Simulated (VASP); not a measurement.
# Nb16N (a cell with a defect) in VASP: notebook

Runs on Nb16N (a cell with a defect). Level: PBE. Tasks: single point.

All numbers are computed with VASP 6.6.1; they aren't measurements. Logs are shortened: lines on timing, memory, paths and dates and some standing lists are left out, and cuts for length are marked.

**1. The cell of the first run**

The cell holds a defect, 17 atoms: a = 6.685 Å, b = 6.685 Å, c = 6.685 Å, α = 90.00°, β = 90.00°, γ = 90.00°.

**2. Single point, PBE**

Contents of INCAR:

```
SYSTEM = Nb16N
  PREC = Accurate
  ENCUT = 520
  EDIFF = 1E-6
  ISMEAR = -1
  SIGMA = 0.5
  LREAL = .FALSE.
  LASPH = .TRUE.
  NELM = 120
  ALGO = Normal
  ISIF = 2
  LWAVE = .FALSE.
  LCHARG = .TRUE.
  GGA = PE
  LELF = .TRUE.
  LVHAR = .TRUE.
  NBANDS = 120
  GGA_COMPAT = .FALSE.
```

Contents of KPOINTS:

```
Automatic mesh
0
G
  3 3 3
  0 0 0
```

Contents of POSCAR:

```
Nb16N
1.0
    6.6851643200      0.0000000000      0.0000000000
    0.0000000000      6.6851643200      0.0000000000
    0.0000000000      0.0000000000      6.6851643200
Nb N
16 1
Direct
   -0.0056435412     -0.0003859292     -0.0006141958
    0.2501346145      0.2400045718      0.2399801894
    0.0012779043     -0.0004792702      0.4995207059
    0.2502206258      0.2400481010      0.7589251000
    0.0013214335      0.4995335702     -0.0005829326
    0.2501525647      0.7591310785      0.2398908872
    0.0438641424      0.4996138973      0.4994553372
    0.2502376785      0.7590948789      0.7590117097
    0.5060052136     -0.0003853308     -0.0005100847
    0.7502273332      0.2575624050      0.2574880613
    0.4990846657     -0.0004755306      0.4994174923
    0.7501140974      0.2576027929      0.7414163307
    0.4990426324      0.4995272876     -0.0004789710
    0.7502246407      0.7415772841      0.2573960665
    0.4565109927      0.4996050718      0.4994124064
    0.7501105074      0.7415427299      0.7415110179
    0.7501923304      0.4996023793      0.4994351433
```

Potentials or basis: VASP PAW PBE potentials, release 64 (Nb_sv, N).

On the command line:

```bash
$ cat potpaw_PBE.64/Nb_sv/POTCAR potpaw_PBE.64/N/POTCAR > POTCAR
$ mpirun -np 1 vasp_std > vasp.out
```

OUTCAR:

```text
SYSTEM = Nb16N
   PREC = Accurate
   ENCUT = 520
   EDIFF = 1E-6
   ISMEAR = -1
   LREAL = .FALSE.
   LASPH = .TRUE.
   NELM = 120
   ISIF = 2
   GGA = PE

 ion  position               nearest neighbor table
   1  0.994  1.000  0.999-   2 2.84   4 2.84   8 2.84   6 2.84  14 2.94  10 2.94  16 2.94  12 2.94

   2  0.250  0.240  0.240-   7 2.81  15 2.81   9 2.84   1 2.84  11 2.89   3 2.89  13 2.89   5 2.89

   3  0.001  1.000  0.500-   4 2.89   8 2.89   2 2.89   6 2.89  14 2.90  10 2.90  16 2.90  12 2.90

   4  0.250  0.240  0.759-  15 2.81   7 2.81   1 2.84   9 2.84   3 2.89   5 2.89  13 2.89  11 2.89

   5  0.001  0.500  0.999-   4 2.89   8 2.89   2 2.89   6 2.89  14 2.90  16 2.90  10 2.90  12 2.90

   6  0.250  0.759  0.240-   7 2.81  15 2.81   9 2.84   1 2.84  11 2.89  13 2.89   3 2.89   5 2.89
[... 15 lines left out ...]
  14  0.750  0.742  0.257-  17 2.29  13 2.90  11 2.90   3 2.90   5 2.90   9 2.93   1 2.94   7 3.01
                            15 3.01
  15  0.457  0.500  0.499-  17 1.96   7 2.76   4 2.81   8 2.81   2 2.81   6 2.81  12 3.01  16 3.01
                            10 3.01  14 3.01
  16  0.750  0.742  0.742-  17 2.29  13 2.90  11 2.90   5 2.90   3 2.90   9 2.93   1 2.94  15 3.01
                             7 3.02
  17  0.750  0.500  0.499-   7 1.96  15 1.96  12 2.29  10 2.29  14 2.29  16 2.29

  LATTYP: Found a simple cubic cell.
 ALAT       =     6.6851643200

  Lattice vectors:

 A1 = (   6.6851643200,   0.0000000000,   0.0000000000)
 A2 = (   0.0000000000,   6.6851643200,   0.0000000000)
 A3 = (   0.0000000000,   0.0000000000,   6.6851643200)

Analysis of symmetry for initial positions (statically):
=====================================================================
 Subroutine PRICEL returns:
 Original cell was already a primitive cell.

 Routine SETGRP: Setting up the symmetry group for a
 simple cubic supercell.

 Subroutine GETGRP returns: Found  1 space group operations
 (whereof  1 operations were pure point group operations)
 out of a pool of 48 trial point group operations.

The static configuration has the point symmetry C_1 .

Analysis of symmetry for dynamics (positions and initial velocities):
=====================================================================
 Subroutine PRICEL returns:
 Original cell was already a primitive cell.

 Routine SETGRP: Setting up the symmetry group for a
 simple cubic supercell.

 Subroutine GETGRP returns: Found  1 space group operations
 (whereof  1 operations were pure point group operations)
 out of a pool of 48 trial point group operations.

The dynamic configuration has the point symmetry C_1 .

 Subroutine INISYM returns: Found  1 space group operations
 (whereof  1 operations are pure point group operations),
 and found     1 'primitive' translations

----------------------------------------------------------------------------------------

                                     Primitive cell

  volume of cell :     298.7695

  direct lattice vectors                    reciprocal lattice vectors
     6.685164320  0.000000000  0.000000000     0.149584954  0.000000000  0.000000000
     0.000000000  6.685164320  0.000000000     0.000000000  0.149584954  0.000000000
     0.000000000  0.000000000  6.685164320     0.000000000  0.000000000  0.149584954

  length of vectors
     6.685164320  6.685164320  6.685164320     0.149584954  0.149584954  0.149584954

  position of ions in fractional coordinates (direct lattice)
     0.994356459  0.999614071  0.999385804
     0.250134614  0.240004572  0.239980189
     0.001277904  0.999520730  0.499520706
     0.250220626  0.240048101  0.758925100
     0.001321434  0.499533570  0.999417067
     0.250152565  0.759131078  0.239890887
[... 9 lines left out ...]
     0.750110507  0.741542730  0.741511018
     0.750192330  0.499602379  0.499435143

  ion indices of the primitive-cell ions
   primitive index   ion index
                 1           1
                 2           2
                 3           3
                 4           4
                 5           5
                 6           6
[... 9 lines left out ...]
                16          16
                17          17

----------------------------------------------------------------------------------------

 KPOINTS: Automatic mesh

Automatic generation of k-mesh.
 Grid dimensions read from file:
 generate k-points for:    3    3    3

 Generating k-lattice:

  Cartesian coordinates                     Fractional coordinates (reciprocal lattice)
     0.049861651  0.000000000  0.000000000     0.333333333  0.000000000  0.000000000
     0.000000000  0.049861651  0.000000000     0.000000000  0.333333333  0.000000000
     0.000000000  0.000000000  0.049861651     0.000000000  0.000000000  0.333333333

  Length of vectors
     0.049861651  0.049861651  0.049861651

  Shift w.r.t. Gamma in fractional coordinates (k-lattice)
     0.000000000  0.000000000  0.000000000

 Subroutine IBZKPT returns following result:
 ===========================================

 Found     14 irreducible k-points:

 Following reciprocal coordinates:
            Coordinates               Weight
  0.000000  0.000000  0.000000      1.000000
  0.333333  0.000000  0.000000      2.000000
  0.000000  0.333333  0.000000      2.000000
  0.000000  0.000000  0.333333      2.000000
  0.333333  0.333333  0.000000      2.000000
  0.000000  0.333333  0.333333      2.000000
  0.333333  0.000000  0.333333      2.000000
 -0.333333  0.333333  0.000000      2.000000
 -0.333333  0.000000  0.333333      2.000000
  0.000000 -0.333333  0.333333      2.000000
  0.333333  0.333333  0.333333      2.000000
 -0.333333  0.333333  0.333333      2.000000
 -0.333333 -0.333333  0.333333      2.000000
  0.333333 -0.333333  0.333333      2.000000
   k-points           NKPTS =     14   k-points in BZ     NKDIM =     14   number of bands    NBANDS=    120
   number of dos      NEDOS =    301   number of ions     NIONS =     17
   total plane-waves  NPLWV = 125000
   dimension x,y,z NGX =    50 NGY =   50 NGZ =   50
   dimension x,y,z NGXF=   100 NGYF=  100 NGZF=  100
   ions per type =              16   1
   NGX,Y,Z   is equivalent  to a cutoff of  12.43, 12.43, 12.43 a.u.
   NGXF,Y,Z  is equivalent  to a cutoff of  24.87, 24.87, 24.87 a.u.
 SYSTEM =  Nb16N
   PREC   = accura    normal or accurate (medium, high low for compatibility)
   ISTART =      0    job   : 0-new  1-cont  2-samecut
   ICHARG =      2    charge: 1-file 2-atom 10-const
   ISPIN  =      1    spin polarized calculation?
   LNONCOLLINEAR =      F non collinear calculations
   LSORBIT =      F    spin-orbit coupling
   LASPH  =      T    aspherical Exc in radial PAW
   ENCUT  =  520.0 eV  38.22 Ry    6.18 a.u.  12.43 12.43 12.43*2*pi/ulx,y,z
   NELM   =    120;   NELMIN=  2; NELMDL= -5     # of ELM steps
   EDIFF  = 0.1E-05   stopping-criterion for ELM
   LREAL  =      F    real-space projection
   EDIFFG = 0.1E-04   stopping-criterion for IOM
   NSW    =      0    number of steps for IOM
   IBRION =     -1    ionic relax: 0-MD 1-quasi-New 2-CG
   NFREE  =      0    steps in history (QN), initial steepest desc. (CG)
   ISIF   =      2    stress and relaxation
   ISYM   =      2    0-nonsym 1-usesym 2-fastsym
   POTIM  = 0.5000    time-step for ionic-motion
   TEBEG  =    0.0;   TEEND  =   0.0 temperature during run
   PSTRESS=    0.0 pullay stress
   NELECT =     213.0000    total number of electrons
   NUPDOWN=      -1.0000    fix difference up-down
   EMIN   =  10.00;   EMAX   =-10.00  energy-range for DOS
   EFERMI =   0.00;   METHOD = LEGACY
   ISMEAR =    -1;   SIGMA  =   0.50  broadening in eV -4-tet -1-fermi 0-gaus
   EFERMI_NEDOS =   21; number of points for ismear=-14 and -15
   IALGO  =     38    algorithm
   IMIX   =      4    mixing-type and parameters
     AMIX     =   0.40;   BMIX     =  1.00
     AMIX_MAG =   1.60;   BMIX_MAG =  1.00
  volume/ion in A,a.u.               =      17.57       118.60
  Fermi-wavevector in a.u.,A,eV,Ry     =   1.462478  2.763682 29.100702  2.138841
  Thomas-Fermi vector in A             =   2.578686
   LORBIT       =      0    0 simple, 1 ext, 2 COOP (PROOUT), +10 PAW based schemes
   GGA     = PE    functional components
   LHFCALC =     F    Hartree Fock is set to
   AEXX    =    0.0000 exact exchange contribution
   IVDW    =     0    specifies the selected vdW correction
   LEPSILON=     F    determine dielectric tensor
   LRPA    =     F    only Hartree local field effects (RPA)
 non-spin polarized calculation
  energy-cutoff  :      520.00
  volume of cell :      298.77
 maximum number of plane-waves:      8121
 NGX is ok and might be reduce to    50
   NGX = 25   NGY = 25   NGZ = 25

 number of electron     212.9999994 magnetization

 Free energy of the ion-electron system (eV)
  ---------------------------------------------------
  ext. energy  EPLUGINS =         0.00000000
  ---------------------------------------------------
  free energy    TOTEN  =      -180.83772240 eV

  energy without entropy =     -167.54240396  energy(sigma->0) =     -174.19006318

 E-fermi :  11.2165     XC(G=0): -12.4276

 val. band max:       11.2059841779   @ k =   0.0000   0.3333   0.3333
 cond. band min:      11.2587273362   @ k =   0.0000   0.0000   0.3333
 fundamental gap:      0.0527431583
 Fermi energy:        11.2165173519

 k-point     1 :       0.0000    0.0000    0.0000
  band No.  band energies     occupation
      1     -43.5522      2.00000
      2     -43.4682      2.00000
      3     -43.4681      2.00000
      4     -43.4494      2.00000
      5     -43.3775      2.00000
      6     -43.2845      2.00000
[... 1683 lines left out ...]
    117      13.0772      0.04726
    118      13.1109      0.04424
 [bands above 118 left out]

------------------------ aborting loop because EDIFF is reached ----------------------------------------

  FORCE on cell =-STRESS in cart. coord.  units (eV):
  Direction    XX          YY          ZZ          XY          YZ          ZX
  --------------------------------------------------------------------------------------
  -------------------------------------------------------------------------------------
  Total       16.3270058      2.3813802      2.3772625     -0.0043472     -0.0006158     -0.0010467
  in kB       87.5549834     12.7703575     12.7482759     -0.0233124     -0.0033022     -0.0056132
  external PRESSURE =      37.6912056 kB  Pullay stress =       0.0000000 kB

 VOLUME and BASIS-vectors are now :
 -----------------------------------------------------------------------------
  energy-cutoff  :      520.00
  volume of cell :      298.77
      direct lattice vectors                 reciprocal lattice vectors
     6.685164320  0.000000000  0.000000000     0.149584954  0.000000000  0.000000000
     0.000000000  6.685164320  0.000000000     0.000000000  0.149584954  0.000000000
     0.000000000  0.000000000  6.685164320     0.000000000  0.000000000  0.149584954

 POSITION                                       TOTAL-FORCE (eV/Angst)
 -----------------------------------------------------------------------------------
      6.64744      6.68258      6.68106         0.005788     -0.001988      0.002520
      1.67219      1.60447      1.60431         0.001682      0.013994      0.009532
      0.00854      6.68196      3.33938         0.006290      0.002049     -0.002891
      1.67277      1.60476      5.07354        -0.001558      0.011769     -0.009525
      0.00883      3.33946      6.68127         0.004401      0.001716      0.001068
      1.67231      5.07492      1.60371         0.000783     -0.013881      0.013532
[... 9 lines left out ...]
      5.01461      4.95733      4.95712         0.003741      0.006171      0.002306
      5.01516      3.33992      3.33881        -0.001010     -0.001043      0.000686
 -----------------------------------------------------------------------------------
    total drift:                                0.000070     -0.000277     -0.000327

  FREE ENERGIE OF THE ION-ELECTRON SYSTEM (eV)
  ---------------------------------------------------
  free  energy   TOTEN  =      -180.8377224008 eV

  energy  without entropy=     -167.5424039551  energy(sigma->0) =     -174.19006318
```

Run time: 56 min. Hardware: 1 thread of Intel Xeon 8259CL, shared host; peak memory 0.57 GiB.

What came out:

```
Free energy            : -180.8377 eV
Pressure               : 3.8 GPa
Largest force          : 0.019 eV/Å
Band gap on the k mesh : zero (an odd number of electrons rules out a gap without spin polarisation)
```

Forces in eV/Å, atoms in the order of the input:
```
Nb   0.006 -0.002  0.003
Nb   0.002  0.014  0.010
Nb   0.006  0.002 -0.003
Nb  -0.002  0.012 -0.010
Nb   0.004  0.002  0.001
Nb   0.001 -0.014  0.014
Nb  -0.013 -0.001  0.001
Nb  -0.002 -0.013 -0.013
Nb  -0.006 -0.002 -0.002
Nb  -0.002 -0.005 -0.007
Nb  -0.006  0.002  0.002
Nb   0.003 -0.007  0.007
Nb  -0.005  0.002 -0.003
Nb  -0.002  0.005 -0.002
Nb   0.013 -0.001  0.000
Nb   0.004  0.006  0.002
N   -0.001 -0.001  0.001
```

Stress tensor (GPa, compression positive):
```
8.76 0.00 0.00
0.00 1.28 0.00
0.00 0.00 1.27
```

Levels at points of the mesh, in eV from the Fermi level:
| k point | band 107 | band 108 | band 109 | band 110 | band 111 | band 112 |
| --- | --- | --- | --- | --- | --- | --- |
| (0.00, 0.00, 0.00) | 0.49 | 0.57 | 0.57 | 0.59 | 0.63 | 0.71 |

Caveat: so wide a smearing shifts energies and pressures.

**3. Single point, PBE**

Contents of INCAR:

```
SYSTEM = Nb16N
PREC     = Accurate       ! precision mode
ENCUT    = 520            ! plane-wave cutoff, eV
EDIFF    = 1E-6           ! SCF threshold, eV
ISMEAR   = -1             ! smearing method
SIGMA    = 0.5            ! smearing width, eV
LREAL    = .False.        ! projectors in reciprocal space
LASPH    = .True.         ! aspherical terms in the spheres
NELM     = 120            ! most SCF steps
ALGO     = Normal         ! electronic algorithm
ISIF     = 2              ! what is computed and relaxed
LWAVE    = .False.        ! write WAVECAR
LCHARG   = .False.        ! write CHGCAR
GGA      = PE             ! functional
NBANDS   = 120            ! bands
GGA_COMPAT= .False.
```

Contents of KPOINTS:

```
regular mesh
0
Gamma
  3 3 3
  0 0 0
```

Contents of POSCAR:

```
Nb16N
1.0
    6.6851643200      0.0000000000      0.0000000000
    0.0000000000      6.6851643200      0.0000000000
    0.0000000000      0.0000000000      6.6851643200
Nb N
16 1
Direct
   -0.0056434810     -0.0003859692     -0.0006141274
    0.2501345703      0.2400045083      0.2399801257
    0.0012778703     -0.0004793056      0.4995207494
    0.2502207033      0.2400481713      0.7589251160
    0.0013215011      0.4995335769     -0.0005829381
    0.2501526250      0.7591310559      0.2398908665
    0.0438641762      0.4996138698      0.4994552705
    0.2502377259      0.7590948347      0.7590117693
    0.5060052150     -0.0003853364     -0.0005101257
    0.7502273560      0.2575623864      0.2574880333
    0.4990847298     -0.0004755075      0.4994174573
    0.7501140794      0.2576027920      0.7414162670
    0.4990426122      0.4995273450     -0.0004790227
    0.7502246629      0.7415772245      0.2573961411
    0.4565109490      0.4996050121      0.4994124208
    0.7501104381      0.7415427899      0.7415109630
    0.7501922786      0.4996023056      0.4994351924
```

Potentials or basis: VASP PAW PBE potentials, release 64 (Nb_sv, N).

On the command line:

```bash
$ cat potpaw_PBE.64/Nb_sv/POTCAR potpaw_PBE.64/N/POTCAR > POTCAR
$ mpirun -np 1 vasp_std > vasp.out
```

Wall time 23 min (1 thread of AMD EPYC 7R13 (Zen 3), shared host); peak memory 0.54 GiB.

It converged, with:

- Free energy: -180.8377 eV
- Pressure: 3.8 GPa
- Largest force: 0.019 eV/Å
- Band gap on the k mesh: zero (an odd number of electrons rules out a gap without spin polarisation)

Forces in eV/Å, atoms in the order of the input:
```
Nb   0.006 -0.002  0.003
Nb   0.002  0.014  0.010
Nb   0.006  0.002 -0.003
Nb  -0.002  0.012 -0.010
Nb   0.004  0.002  0.001
Nb   0.001 -0.014  0.014
Nb  -0.013 -0.001  0.001
Nb  -0.002 -0.013 -0.013
Nb  -0.006 -0.002 -0.002
Nb  -0.002 -0.005 -0.007
Nb  -0.006  0.002  0.002
Nb   0.003 -0.007  0.007
Nb  -0.005  0.002 -0.003
Nb  -0.002  0.005 -0.002
Nb   0.013 -0.001  0.000
Nb   0.004  0.006  0.002
N   -0.001 -0.001  0.001
```

Stress tensor (GPa, compression positive):
```
8.76 0.00 0.00
0.00 1.28 0.00
0.00 0.00 1.27
```

Levels at points of the mesh, in eV from the Fermi level:
```
           k point  band 105  band 106  band 107  band 108  band 109  band 110  band 111  band 112  band 113  band 114
(0.00, 0.00, 0.00)      0.46      0.49      0.49      0.57      0.57      0.59      0.63      0.71      0.71      0.96
```

Caveat: so wide a smearing shifts energies and pressures.

The «fundamental gap» in VASP's log is the distance between the sampled levels on either side of the Fermi energy, which even a metal has on a finite mesh.

Refining the calculation:

The output of one of the VASP runs behind these results (Nb16N, PBE, 3×3×3 mesh) holds a warning:

```
Your highest band is occupied at some k-points! Unless you are
performing a calculation for an insulator or semiconductor, without
unoccupied bands, you have included TOO FEW BANDS!! Please increase
the parameter NBANDS in file INCAR to ensure that the highest band
is unoccupied at all k-points. It is always recommended to include
a few unoccupied bands to accelerate the convergence of
molecular-dynamics runs (even for insulators or semiconductors),
since the presence of unoccupied bands improves wavefunction
prediction and helps to suppress 'band-crossings'.
```

With 120 bands the highest one wasn't always empty. A run without an empty band can't tell whether further states should be occupied, and if they should, its results are off.

So the calculation was run again with this line in the INCAR, and nothing else changed:

```
NBANDS = 168
```

The warning no longer appears.

|  | first run | second run |
| --- | --- | --- |
| energy per atom, σ → 0 (eV) | -10.2465 | -10.2336 |
| pressure (GPa) | 3.77 | 4.07 |
| largest force on an atom (eV/Å) | 0.019 | 0.017 |

With the change the energy per atom rises by 0.0129 eV and the pressure rises by 0.30 GPa. As far as this setting goes, the second run's values are the better ones. The other settings and the input cell are as before, and weren't tested.

Both runs used VASP 6.6.1, the later one in a build with local bug fixes that don't change this comparison. The second took 13 min on one core of an Intel Xeon 6975P-C, on a shared host.
